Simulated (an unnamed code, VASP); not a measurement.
# SiSe2 in two plane-wave programs

Aim: how closely do two programs agree when they are given the same cell, functional and k mesh? The cell is taken from a series of runs on this material, whose earlier steps may have relaxed, scaled, displaced or heated it; both programs get it as it stands.

Method: plane waves, with VASP 6.6.1 beside it; PBE, in the unnamed code.

## Step 1: Starting point

The cell holds 3 atoms: 1 Si and 2 Se. Cell: a = 3.436 Å, b = 3.566 Å, c = 30.460 Å, α = 90.0°, β = 90.0°, γ = 118.8°. Vacuum lies along c.

## Step 2: VASP: zone-centre phonons, PBE

Second derivatives magnify differences that forces hide, and they need a tight electronic threshold.

Lines of VASP's logs that name or quote its potential files are left out.

The input, INCAR:

```
SYSTEM = SiSe2
PREC = Accurate
ENCUT = 500
EDIFF = 1E-08
NELM = 120
ISMEAR = 1
SIGMA = 0.2
LREAL = .FALSE.
ALGO = Normal
GGA = PE
NBANDS = 14
LORBIT = 11
LWAVE = .FALSE.
LCHARG = .FALSE.
ISIF = 2
LDIPOL = .TRUE.
IDIPOL = 3
DIPOL = 0.5 0.5 0.328
LVHAR = .TRUE.
IBRION = 8
LASPH = .TRUE.
GGA_COMPAT = .FALSE.
NELMDL = -8
KPAR = 2
```

The input, POSCAR:

```
SiSe2
1.0
    3.4359137026      0.0000000000      0.0000000000
   -1.7179568513      3.1243679792      0.0000000000
    0.0000000000      0.0000000000     30.4600000000
Si Se
1 2
Direct
    0.3322016850      0.6644033699      0.3282994091
    0.6672324909      0.3344649817      0.3804230669
    0.6672324909      0.3344649817      0.2761757513
```

The input, KPOINTS:

```
Automatic mesh
0
Gamma
15 15 1
0 0 0
```

PAW data sets: Si and Se (PBE family, release 64).

Run with:

```console
$ mpirun -np 2 vasp_std
```

Numbers of over 12 decimals in the logs are rounded to 6 here.

The program printed:

```text
[banner, memory and clock lines left out]
running    2 mpi-ranks, on    1 nodes
 distrk:  each k-point on    1 cores,    2 groups
 distr:  one band on    1 cores,    1 groups

 POSCAR found type information on POSCAR SiSe
 POSCAR found :  2 types and       3 ions
 LDA part: xc-table for (Slater+PW92), standard interpolation
 POSCAR, INCAR and KPOINTS ok, starting setup
 FFT: planning ... GRIDC
 FFT: planning ... GRID_SOFT
 FFT: planning ... GRID
 WAVECAR not read
 entering main loop
       N       E                     dE             d eps       ncg     rms          rms(c)
DAV:   1     0.117557795909E+03    0.11756E+03   -0.44219E+03  1792   0.743E+02
DAV:   2     0.189688947406E+01   -0.11566E+03   -0.10881E+03  3142   0.129E+02
DAV:   3    -0.119324117479E+02   -0.13829E+02   -0.13549E+02  2422   0.587E+01
DAV:   4    -0.123040075962E+02   -0.37160E+00   -0.36923E+00  2320   0.116E+01
DAV:   5    -0.123114938870E+02   -0.74863E-02   -0.74816E-02  2404   0.166E+00
DAV:   6    -0.123117418265E+02   -0.24794E-03   -0.24793E-03  2436   0.318E-01
DAV:   7    -0.123117506173E+02   -0.87908E-05   -0.87908E-05  2490   0.569E-02
DAV:   8    -0.123117510111E+02   -0.39372E-06   -0.39338E-06  2632   0.115E-02    0.519E+00
DAV:   9    -0.121666344140E+02    0.14512E+00   -0.15762E-01  2110   0.226E+00    0.309E+00
DAV:  10    -0.121411274711E+02    0.25507E-01   -0.11828E-01  2314   0.194E+00    0.417E-01
DAV:  11    -0.121410212460E+02    0.10623E-03   -0.88113E-03  2242   0.577E-01    0.296E-01
DAV:  12    -0.121410612257E+02   -0.39980E-04   -0.81890E-04  2518   0.185E-01    0.105E-01
DAV:  13    -0.121411158233E+02   -0.54598E-04   -0.16095E-04  2360   0.790E-02    0.342E-02
DAV:  14    -0.121411567483E+02   -0.40925E-04   -0.50562E-05  2206   0.432E-02    0.146E-02
[...]
DAV:  21    -0.121412720243E+02   -0.14216E-05   -0.11939E-08  2174   0.368E-04    0.299E-04
DAV:  22    -0.121412737397E+02   -0.17154E-05   -0.21281E-08  2162   0.462E-04    0.148E-04
DAV:  23    -0.121412740392E+02   -0.29954E-06   -0.62383E-09  2020   0.226E-04    0.134E-04
DAV:  24    -0.121412743377E+02   -0.29844E-06   -0.13790E-10  1766   0.138E-04    0.608E-05
DAV:  25    -0.121412744931E+02   -0.15542E-06    0.46708E-10  1706   0.893E-05    0.555E-05
DAV:  26    -0.121412745985E+02   -0.10537E-06    0.50025E-10  1712   0.675E-05    0.156E-05
DAV:  27    -0.121412746202E+02   -0.21715E-07    0.10707E-09  1724   0.352E-05    0.467E-06
DAV:  28    -0.121412746254E+02   -0.51829E-08    0.11936E-09  1514   0.183E-05
   1 F= -.12141275E+02 E0= -.12141787E+02  d E =0.153623E-02
 Linear response reoptimize wavefunctions to high precision
DAV:   1    -0.121412746273E+02   -0.19489E-08    0.12107E-09  1586   0.107E-05
DAV:   2    -0.121412746273E+02    0.20009E-10    0.12122E-09  1640   0.517E-06
DAV:   3    -0.121412746273E+02    0.54570E-11    0.12194E-09  1538   0.232E-06
 Linear response DOF=           6
 Linear response progress:
  Degree of freedom:   1/  6
       N       E                     dE             d eps       ncg     rms          rms(c)
RMM:   1    -0.159715015287E-01   -0.15972E-01    0.62032E-03  7464   0.796E-01
RMM:   2    -0.143402338599E-01    0.16313E-02   -0.10596E-03  5098   0.195E-01    0.679E-02
RMM:   3    -0.142968408255E-01    0.43393E-04   -0.37635E-05  5133   0.377E-02    0.400E-02
RMM:   4    -0.142597469609E-01    0.37094E-04   -0.18079E-05  5081   0.294E-02    0.423E-03
RMM:   5    -0.142436770501E-01    0.16070E-04   -0.72162E-07  5439   0.544E-03    0.175E-03
RMM:   6    -0.142349007092E-01    0.87763E-05   -0.16081E-07  5542   0.212E-03    0.521E-04
RMM:   7    -0.142355390098E-01   -0.63830E-06   -0.14946E-08  5487   0.719E-04    0.115E-04
RMM:   8    -0.142354817650E-01    0.57245E-07    0.33313E-09  5723   0.150E-04    0.320E-05
RMM:   9    -0.142356054373E-01   -0.12367E-06    0.58180E-09  5598   0.631E-05    0.590E-06
RMM:  10    -0.142355864494E-01    0.18988E-07    0.49967E-09  5797   0.131E-05    0.361E-06
RMM:  11    -0.142355836058E-01    0.28436E-08   -0.14104E-09  5572   0.775E-06    0.718E-07
 first order change of Fermi-energy   0.91447E-04
 force on displaced ion       1 direction 1 :  -3.506  -0.000   0.000
 Linear response progress:
  Degree of freedom:   2/  6
       N       E                     dE             d eps       ncg     rms          rms(c)
RMM:   1    -0.164801126919E-01   -0.16480E-01    0.35654E-03  4221   0.793E-01
RMM:   2    -0.146610503116E-01    0.18191E-02   -0.10834E-03  2934   0.196E-01    0.676E-02
RMM:   3    -0.146192632338E-01    0.41787E-04   -0.39204E-05  2875   0.385E-02    0.400E-02
RMM:   4    -0.145814119898E-01    0.37851E-04   -0.18730E-05  2957   0.299E-02    0.439E-03
RMM:   5    -0.145632969851E-01    0.18115E-04   -0.80398E-07  3128   0.547E-03    0.177E-03
RMM:   6    -0.145536056746E-01    0.96913E-05   -0.17442E-07  3129   0.216E-03    0.545E-04
RMM:   7    -0.145538623894E-01   -0.25671E-06   -0.18291E-08  3142   0.724E-04    0.164E-04
RMM:   8    -0.145540158772E-01   -0.15349E-06   -0.29440E-09  3209   0.199E-04    0.410E-05
RMM:   9    -0.145541481963E-01   -0.13232E-06   -0.10023E-09  3176   0.938E-05    0.166E-05
RMM:  10    -0.145541401755E-01    0.80208E-08   -0.10848E-10  3260   0.320E-05    0.105E-05
 first order change of Fermi-energy  -0.40925E-01
[...]
RMM:   9    -0.283731514508E-01   -0.15396E-04   -0.22568E-06  3373   0.404E-03    0.137E-03
RMM:  10    -0.283761832593E-01   -0.30318E-05   -0.21626E-07  3206   0.775E-04    0.911E-04
RMM:  11    -0.283840155208E-01   -0.78323E-05   -0.27057E-07  3260   0.133E-03    0.374E-04
RMM:  12    -0.283847162939E-01   -0.70077E-06   -0.10879E-08  3400   0.620E-04    0.151E-04
RMM:  13    -0.283849555880E-01   -0.23929E-06   -0.16049E-08  3332   0.433E-04    0.704E-05
RMM:  14    -0.283850032265E-01   -0.47639E-07    0.27590E-08  3493   0.267E-04    0.560E-05
RMM:  15    -0.283843962231E-01    0.60700E-06    0.44414E-08  3509   0.190E-04    0.308E-05
RMM:  16    -0.283838347457E-01    0.56148E-06   -0.63012E-08  3494   0.109E-04    0.144E-05
RMM:  17    -0.283835747658E-01    0.25998E-06    0.23787E-08  3425   0.366E-05    0.632E-06
RMM:  18    -0.283833056114E-01    0.26915E-06   -0.14789E-08  3445   0.288E-05    0.651E-06
RMM:  19    -0.283832443563E-01    0.61255E-07   -0.53070E-10  3028   0.914E-06    0.152E-06
RMM:  20    -0.283832375527E-01    0.68036E-08   -0.68988E-09  2884   0.444E-06    0.124E-06
 first order change of Fermi-energy   0.12406E+00
 force on displaced ion       1 direction 3 :   0.000   0.001  -6.221
 Linear response progress:
  Degree of freedom:   4/  6
       N       E                     dE             d eps       ncg     rms          rms(c)
RMM:   1    -0.737269009074E-01   -0.73727E-01    0.52423E-02  7407   0.157E+00
RMM:   2    -0.739415671091E-01   -0.21467E-03   -0.24227E-03  5040   0.292E-01    0.100E-01
RMM:   3    -0.741994799289E-01   -0.25791E-03   -0.12342E-04  5178   0.631E-02    0.552E-02
RMM:   4    -0.746352094924E-01   -0.43573E-03   -0.67899E-05  5200   0.460E-02    0.726E-03
RMM:   5    -0.746174297365E-01    0.17780E-04   -0.29887E-06  5508   0.982E-03    0.239E-03
RMM:   6    -0.746186297168E-01   -0.12000E-05   -0.86894E-08  5714   0.196E-03    0.112E-03
RMM:   7    -0.746264966557E-01   -0.78669E-05   -0.30800E-08  5497   0.968E-04    0.274E-04
RMM:   8    -0.746279595838E-01   -0.14629E-05    0.19731E-08  5788   0.277E-04    0.108E-04
RMM:   9    -0.746285827949E-01   -0.62321E-06    0.44041E-08  5684   0.128E-04    0.363E-05
RMM:  10    -0.746285297871E-01    0.53008E-07    0.26471E-08  5698   0.728E-05    0.794E-06
RMM:  11    -0.746286087568E-01   -0.78970E-07    0.14443E-08  6014   0.152E-05    0.409E-06
RMM:  12    -0.746286338432E-01   -0.25086E-07    0.40804E-09  5468   0.726E-06    0.666E-07
RMM:  13    -0.746286328835E-01    0.95970E-09    0.30923E-09  4542   0.172E-06    0.290E-07
 first order change of Fermi-energy  -0.13907E-03
 force on displaced ion       2 direction 1 :   0.998  -0.000   0.001
 Linear response progress:
  Degree of freedom:   5/  6
       N       E                     dE             d eps       ncg     rms          rms(c)
RMM:   1    -0.751773828253E-01   -0.75177E-01    0.54191E-02  4187   0.158E+00
RMM:   2    -0.754391081388E-01   -0.26173E-03   -0.25088E-03  2867   0.295E-01    0.103E-01
RMM:   3    -0.756868642713E-01   -0.24776E-03   -0.14122E-04  3017   0.656E-02    0.564E-02
RMM:   4    -0.760944883784E-01   -0.40762E-03   -0.75335E-05  3080   0.462E-02    0.122E-02
RMM:   5    -0.761178574507E-01   -0.23369E-04   -0.58189E-06  3177   0.110E-02    0.557E-03
RMM:   6    -0.761057099119E-01    0.12148E-04   -0.10015E-06  3077   0.563E-03    0.137E-03
RMM:   7    -0.761146741733E-01   -0.89643E-05    0.84398E-09  3265   0.135E-03    0.420E-04
RMM:   8    -0.761188178868E-01   -0.41437E-05   -0.12033E-08  3042   0.534E-04    0.967E-05
RMM:   9    -0.761193633931E-01   -0.54551E-06   -0.12160E-08  3261   0.197E-04    0.405E-05
RMM:  10    -0.761192984567E-01    0.64936E-07   -0.21355E-08  3295   0.811E-05    0.140E-05
RMM:  11    -0.761194509124E-01   -0.15246E-06   -0.21834E-09  3302   0.383E-05    0.969E-06
RMM:  12    -0.761194571146E-01   -0.62022E-08    0.12022E-08  3378   0.570E-05    0.613E-06
 first order change of Fermi-energy   0.22123E-01
 force on displaced ion       2 direction 2 :   0.000   1.698   0.273
 Linear response progress:
  Degree of freedom:   6/  6
       N       E                     dE             d eps       ncg     rms          rms(c)
RMM:   1    -0.117020730781E+00   -0.11702E+00    0.23952E-01  4925   0.186E+00
RMM:   2    -0.116777530641E+00    0.24320E-03   -0.51354E-03  3132   0.523E-01    0.209E-01
RMM:   3    -0.114509222403E+00    0.22683E-02   -0.96352E-03  3305   0.281E-01    0.173E-01
RMM:   4    -0.112841819504E+00    0.16674E-02   -0.91535E-04  3008   0.119E-01    0.546E-02
RMM:   5    -0.112858645813E+00   -0.16826E-04   -0.21146E-04  3138   0.627E-02    0.156E-02
RMM:   6    -0.113012743805E+00   -0.15410E-03   -0.95764E-06  3193   0.154E-02    0.789E-03
RMM:   7    -0.113130091351E+00   -0.11735E-03   -0.35186E-06  3217   0.776E-03    0.244E-03
RMM:   8    -0.113167082277E+00   -0.36991E-04   -0.78844E-07  3172   0.306E-03    0.131E-03
RMM:   9    -0.113225960360E+00   -0.58878E-04   -0.20635E-06  3180   0.421E-03    0.690E-04
RMM:  10    -0.113251494723E+00   -0.25534E-04   -0.10729E-06  3350   0.264E-03    0.323E-04
RMM:  11    -0.113258626770E+00   -0.71320E-05   -0.66335E-08  3255   0.110E-03    0.203E-04
RMM:  12    -0.113261947462E+00   -0.33207E-05   -0.57270E-07  3469   0.128E-03    0.984E-05
RMM:  13    -0.113261167942E+00    0.77952E-06   -0.10855E-06  3435   0.331E-04    0.654E-05
RMM:  14    -0.113260016342E+00    0.11516E-05   -0.34095E-07  3416   0.443E-04    0.356E-05
RMM:  15    -0.113259173085E+00    0.84326E-06   -0.74173E-07  3358   0.120E-04    0.246E-05
RMM:  16    -0.113257750753E+00    0.14223E-05   -0.22347E-07  3446   0.108E-04    0.903E-06
RMM:  17    -0.113257483417E+00    0.26734E-06   -0.28127E-07  3398   0.364E-05    0.518E-06
RMM:  18    -0.113257187612E+00    0.29581E-06   -0.47198E-08  3379   0.312E-05    0.273E-06
RMM:  19    -0.113257213198E+00   -0.25586E-07   -0.47757E-08  3140   0.124E-05    0.146E-06
RMM:  20    -0.113257243855E+00   -0.30657E-07   -0.16164E-08  2955   0.562E-06    0.135E-06
RMM:  21    -0.113257339443E+00   -0.95587E-07   -0.31942E-09  2979   0.557E-06    0.650E-07
RMM:  22    -0.113257380047E+00   -0.40604E-07   -0.62648E-09  2779   0.288E-06    0.336E-07
RMM:  23    -0.113257408663E+00   -0.28615E-07   -0.99806E-10  2534   0.188E-06    0.125E-07
RMM:  24    -0.113257415819E+00   -0.71567E-08   -0.71028E-10  1938   0.109E-06    0.654E-08
 first order change of Fermi-energy   0.71161E+00
 force on displaced ion       2 direction 3 :  -0.000   0.244 -13.504
 Linear response finished
```

From OUTCAR (step 2):

```text
ion  position               nearest neighbor table
   1  0.332  0.664  0.328-   3 2.56   3 2.56   2 2.56   2 2.56   3 2.63   2 2.63
   2  0.667  0.334  0.380-   1 2.56   1 2.56   1 2.63
   3  0.667  0.334  0.276-   1 2.56   1 2.56   1 2.63

  LATTYP: Found a base centered orthorhombic cell.
 ALAT       =     3.4359137026
 B/A-ratio  =     1.8186533479
 C/A-ratio  =     8.8651819098

 Subroutine GETGRP returns: Found  4 space group operations
 (whereof  2 operations were pure point group operations)

The static configuration has the point symmetry C_1h.
 The point group associated with its full space group is C_2v.

 Found     64 irreducible k-points:

   k-points           NKPTS =     64   k-points in BZ     NKDIM =     64   number of bands    NBANDS=     14

   dimension x,y,z NGX =    28 NGY =   28 NGZ =  224
   dimension x,y,z NGXF=    56 NGYF=   56 NGZF=  448

   ENCUT  =  500.0 eV  36.75 Ry    6.06 a.u.   6.26  6.50 55.54*2*pi/ulx,y,z

   NELECT =      16.0000    total number of electrons

 k-points in reciprocal lattice and weights: Automatic mesh
   0.00000000  0.00000000  0.00000000       0.004
   0.06666667  0.00000000  0.00000000       0.018
   0.13333333 -0.00000000  0.00000000       0.018
   0.20000000 -0.00000000  0.00000000       0.018
   0.26666667 -0.00000000  0.00000000       0.018
   0.33333333 -0.00000000  0.00000000       0.018
   0.40000000 -0.00000000  0.00000000       0.018
   0.46666667 -0.00000000  0.00000000       0.018
   0.00000000  0.06666667  0.00000000       0.009
[...]
0.00000000  0.46666667  0.00000000       0.009
   0.06666667  0.46666667  0.00000000       0.009

 dipolmoment           0.000000      0.000000      0.000000 electrons x Angstroem

 average (electrostatic) potential at core
       1 -94.1216       2 -61.6416       3 -61.6416

  Total       -0.7627271     -2.4951229      0.0540621      0.0000000      0.0000000      0.0000000
  in kB       -3.7371921    -12.2255442      0.2648923      0.0000000      0.0000000      0.0000000
  external PRESSURE =      -5.2326146 kB  Pullay stress =       0.0000000 kB

  energy-cutoff  :      500.00
  volume of cell :      326.99
      direct lattice vectors                 reciprocal lattice vectors
     3.435913703  0.000000000  0.000000000     0.291043398  0.160032366  0.000000000
    -1.717956851  3.124367979  0.000000000     0.000000000  0.320064732  0.000000000
     0.000000000  0.000000000 30.460000000     0.000000000  0.000000000  0.032829941

 POSITION                                       TOTAL-FORCE (eV/Angst)
 -----------------------------------------------------------------------------------
      0.00000      2.07584     10.00000        -0.000000      0.002096      0.000000
      1.71796      1.04499     11.58769         0.000000     -0.001048      0.018467
      1.71796      1.04499      8.41231         0.000000     -0.001048     -0.018467
 -----------------------------------------------------------------------------------
    total drift:                               -0.000000     -0.000133     -0.000001

 Eigenvectors and eigenvalues of the dynamical matrix
 ----------------------------------------------------

   1 f  =   10.123797 THz    63.609695 2PiTHz  337.693534 cm-1    41.868643 meV
             X         Y         Z           dx          dy          dz
      0.000000  2.075841 10.000000    -0.000000    0.000000   -0.756965
      1.717957  1.044992 11.587687     0.000000   -0.006690    0.462014
      1.717957  1.044992  8.412313     0.000000    0.006690    0.462014

   2 f  =    6.812646 THz    42.805120 2PiTHz  227.245423 cm-1    28.174829 meV
             X         Y         Z           dx          dy          dz
      0.000000  2.075841 10.000000    -0.000000    0.122608   -0.000000
      1.717957  1.044992 11.587687     0.000000   -0.036720    0.700810
      1.717957  1.044992  8.412313     0.000000   -0.036720   -0.700810

   3 f  =    5.994898 THz    37.667055 2PiTHz  199.968272 cm-1    24.792895 meV
             X         Y         Z           dx          dy          dz
      0.000000  2.075841 10.000000     0.921371    0.000000   -0.000000
      1.717957  1.044992 11.587687    -0.274841   -0.000000   -0.000000
      1.717957  1.044992  8.412313    -0.274841   -0.000000   -0.000000

   4 f  =    4.765151 THz    29.940325 2PiTHz  158.948320 cm-1    19.707071 meV
             X         Y         Z           dx          dy          dz
      0.000000  2.075841 10.000000    -0.000000    0.913178    0.000000
      1.717957  1.044992 11.587687     0.000000   -0.272376   -0.094152
      1.717957  1.044992  8.412313     0.000000   -0.272376    0.094152

   5 f/i=    0.000704 THz     0.004425 2PiTHz    0.023490 cm-1     0.002912 meV
             X         Y         Z           dx          dy          dz
      0.000000  2.075841 10.000000     0.388683    0.000000    0.000000
      1.717957  1.044992 11.587687     0.651508    0.000000    0.000000
      1.717957  1.044992  8.412313     0.651508    0.000000   -0.000000

   6 f/i=    0.001472 THz     0.009250 2PiTHz    0.049106 cm-1     0.006088 meV
             X         Y         Z           dx          dy          dz
      0.000000  2.075841 10.000000    -0.000000    0.388682    0.000000
      1.717957  1.044992 11.587687    -0.000000    0.651508    0.000136
      1.717957  1.044992  8.412313    -0.000000    0.651508   -0.000136

   7 f/i=    3.267357 THz    20.529411 2PiTHz  108.987306 cm-1    13.512698 meV
             X         Y         Z           dx          dy          dz
      0.000000  2.075841 10.000000     0.000000    0.000000   -0.646520
      1.717957  1.044992 11.587687     0.000000   -0.095072   -0.531006
      1.717957  1.044992  8.412313    -0.000000    0.095072   -0.531006

   8 f/i=    3.407017 THz    21.406920 2PiTHz  113.645861 cm-1    14.090285 meV
             X         Y         Z           dx          dy          dz
      0.000000  2.075841 10.000000    -0.000000   -0.000000   -0.000000
      1.717957  1.044992 11.587687    -0.707107    0.000000   -0.000000
      1.717957  1.044992  8.412313     0.707107   -0.000000   -0.000000

   9 f/i=    3.751833 THz    23.573463 2PiTHz  125.147681 cm-1    15.516328 meV
             X         Y         Z           dx          dy          dz
      0.000000  2.075841 10.000000     0.000000   -0.000000    0.094954
      1.717957  1.044992 11.587687    -0.000000   -0.700654    0.067641
      1.717957  1.044992  8.412313     0.000000    0.700654    0.067641

 ELASTIC MODULI CONTR FROM IONIC RELAXATION (kBar)
 Direction    XX          YY          ZZ          XY          YZ          ZX
 --------------------------------------------------------------------------------
 XX          -0.5882     -1.8789     -7.3494     -0.0000     -0.0000     -0.0000
 YY          -1.8789     -8.0069     -0.5986     -0.0000     -0.0000     -0.0000
 ZZ          -7.3494     -0.5986   -352.8352     -0.0000      0.0000      0.0000
 XY          -0.0000     -0.0000     -0.0000     -0.8130     -0.0000     -0.0000
 YZ          -0.0000     -0.0000      0.0000     -0.0000     -0.0325     -0.0000
 ZX          -0.0000     -0.0000      0.0000     -0.0000     -0.0000      0.0000
 --------------------------------------------------------------------------------

 vacuum level on the upper side and lower side of the slab         2.027         2.027
```

Energies printed during the response cycles are not total energies of the cell.

## Correction: the dipole correction in a response run

The input of VASP's phonon run in step 2 combines linear response (IBRION = 8) with the dipole correction (LDIPOL). VASP doesn't warn of that, but in this version the combination can spoil the modes that move atoms along the normal. The modes show it: a free slab can be moved in any direction at no cost, so three of them must be zero, yet only two lie within 10 cm⁻¹ of zero.

The rerun leaves the dipole correction out. Changes to INCAR:

```diff
-LDIPOL = .TRUE.
-IDIPOL = 3
-DIPOL = 0.5 0.5 0.328
-LVHAR = .TRUE.
-KPAR = 2
+KPAR = 4
```

KPAR shares the k points among the ranks. The runs of the test:

| run | LDIPOL |
| --- | --- |
| first run | on |
| rerun | off |
| finite displacements | on |

The modes in cm⁻¹, with imaginary ones negative and each column sorted, so that a row need not be the same vibration throughout:

| no. | first run | rerun | finite displacements |
| --- | --- | --- | --- |
| 1 | -125.1 | -124.9 | -125.0 |
| 2 | -113.6 | -113.6 | -113.7 |
| 3 | -109.0 | 0.0 | -0.1 |
| 4 | 0.0 | 0.0 | 0.0 |
| 5 | 0.0 | 0.0 | 0.0 |
| 6 | 158.9 | 158.9 | 158.9 |
| 7 | 200.0 | 200.0 | 200.0 |
| 8 | 227.2 | 227.1 | 227.1 |
| 9 | 337.7 | 349.5 | 350.0 |

Finite displacements (IBRION = 6) are an independent check, and do work with the dipole correction. Row by row, the rerun and that check differ by at most 0.5 cm⁻¹. The first run was on 2 MPI ranks of AMD EPYC 9R45 (Zen 5), shared host. The new runs used another build of VASP 6.6.1, on 4 MPI ranks of AMD EPYC (Zen 3) in a virtual machine, shared host.

Row by row, the first run and the rerun differ most at no. 3 (-109.0 against 0.0 cm⁻¹) and no. 9 (337.7 against 349.5 cm⁻¹). The new values replace the first ones. The other numbers above are still those of the first settings.

[end of part 1 of 2]

[Lines on the potential files, build, host, timing and source positions are cut from VASP's logs without a mark.]

[Logs are printed without paths, hosts, clocks, repeated set-up lines and the standing remarks that a program may print on its own settings, such as how far it seeks lower states.]

[Hosts, paths, dates, database ids (printed as entryN), source tags and the programs' standing remarks are cut or masked in the printed files.]

[VASP runs that did not converge can be left out without a line of their own.]
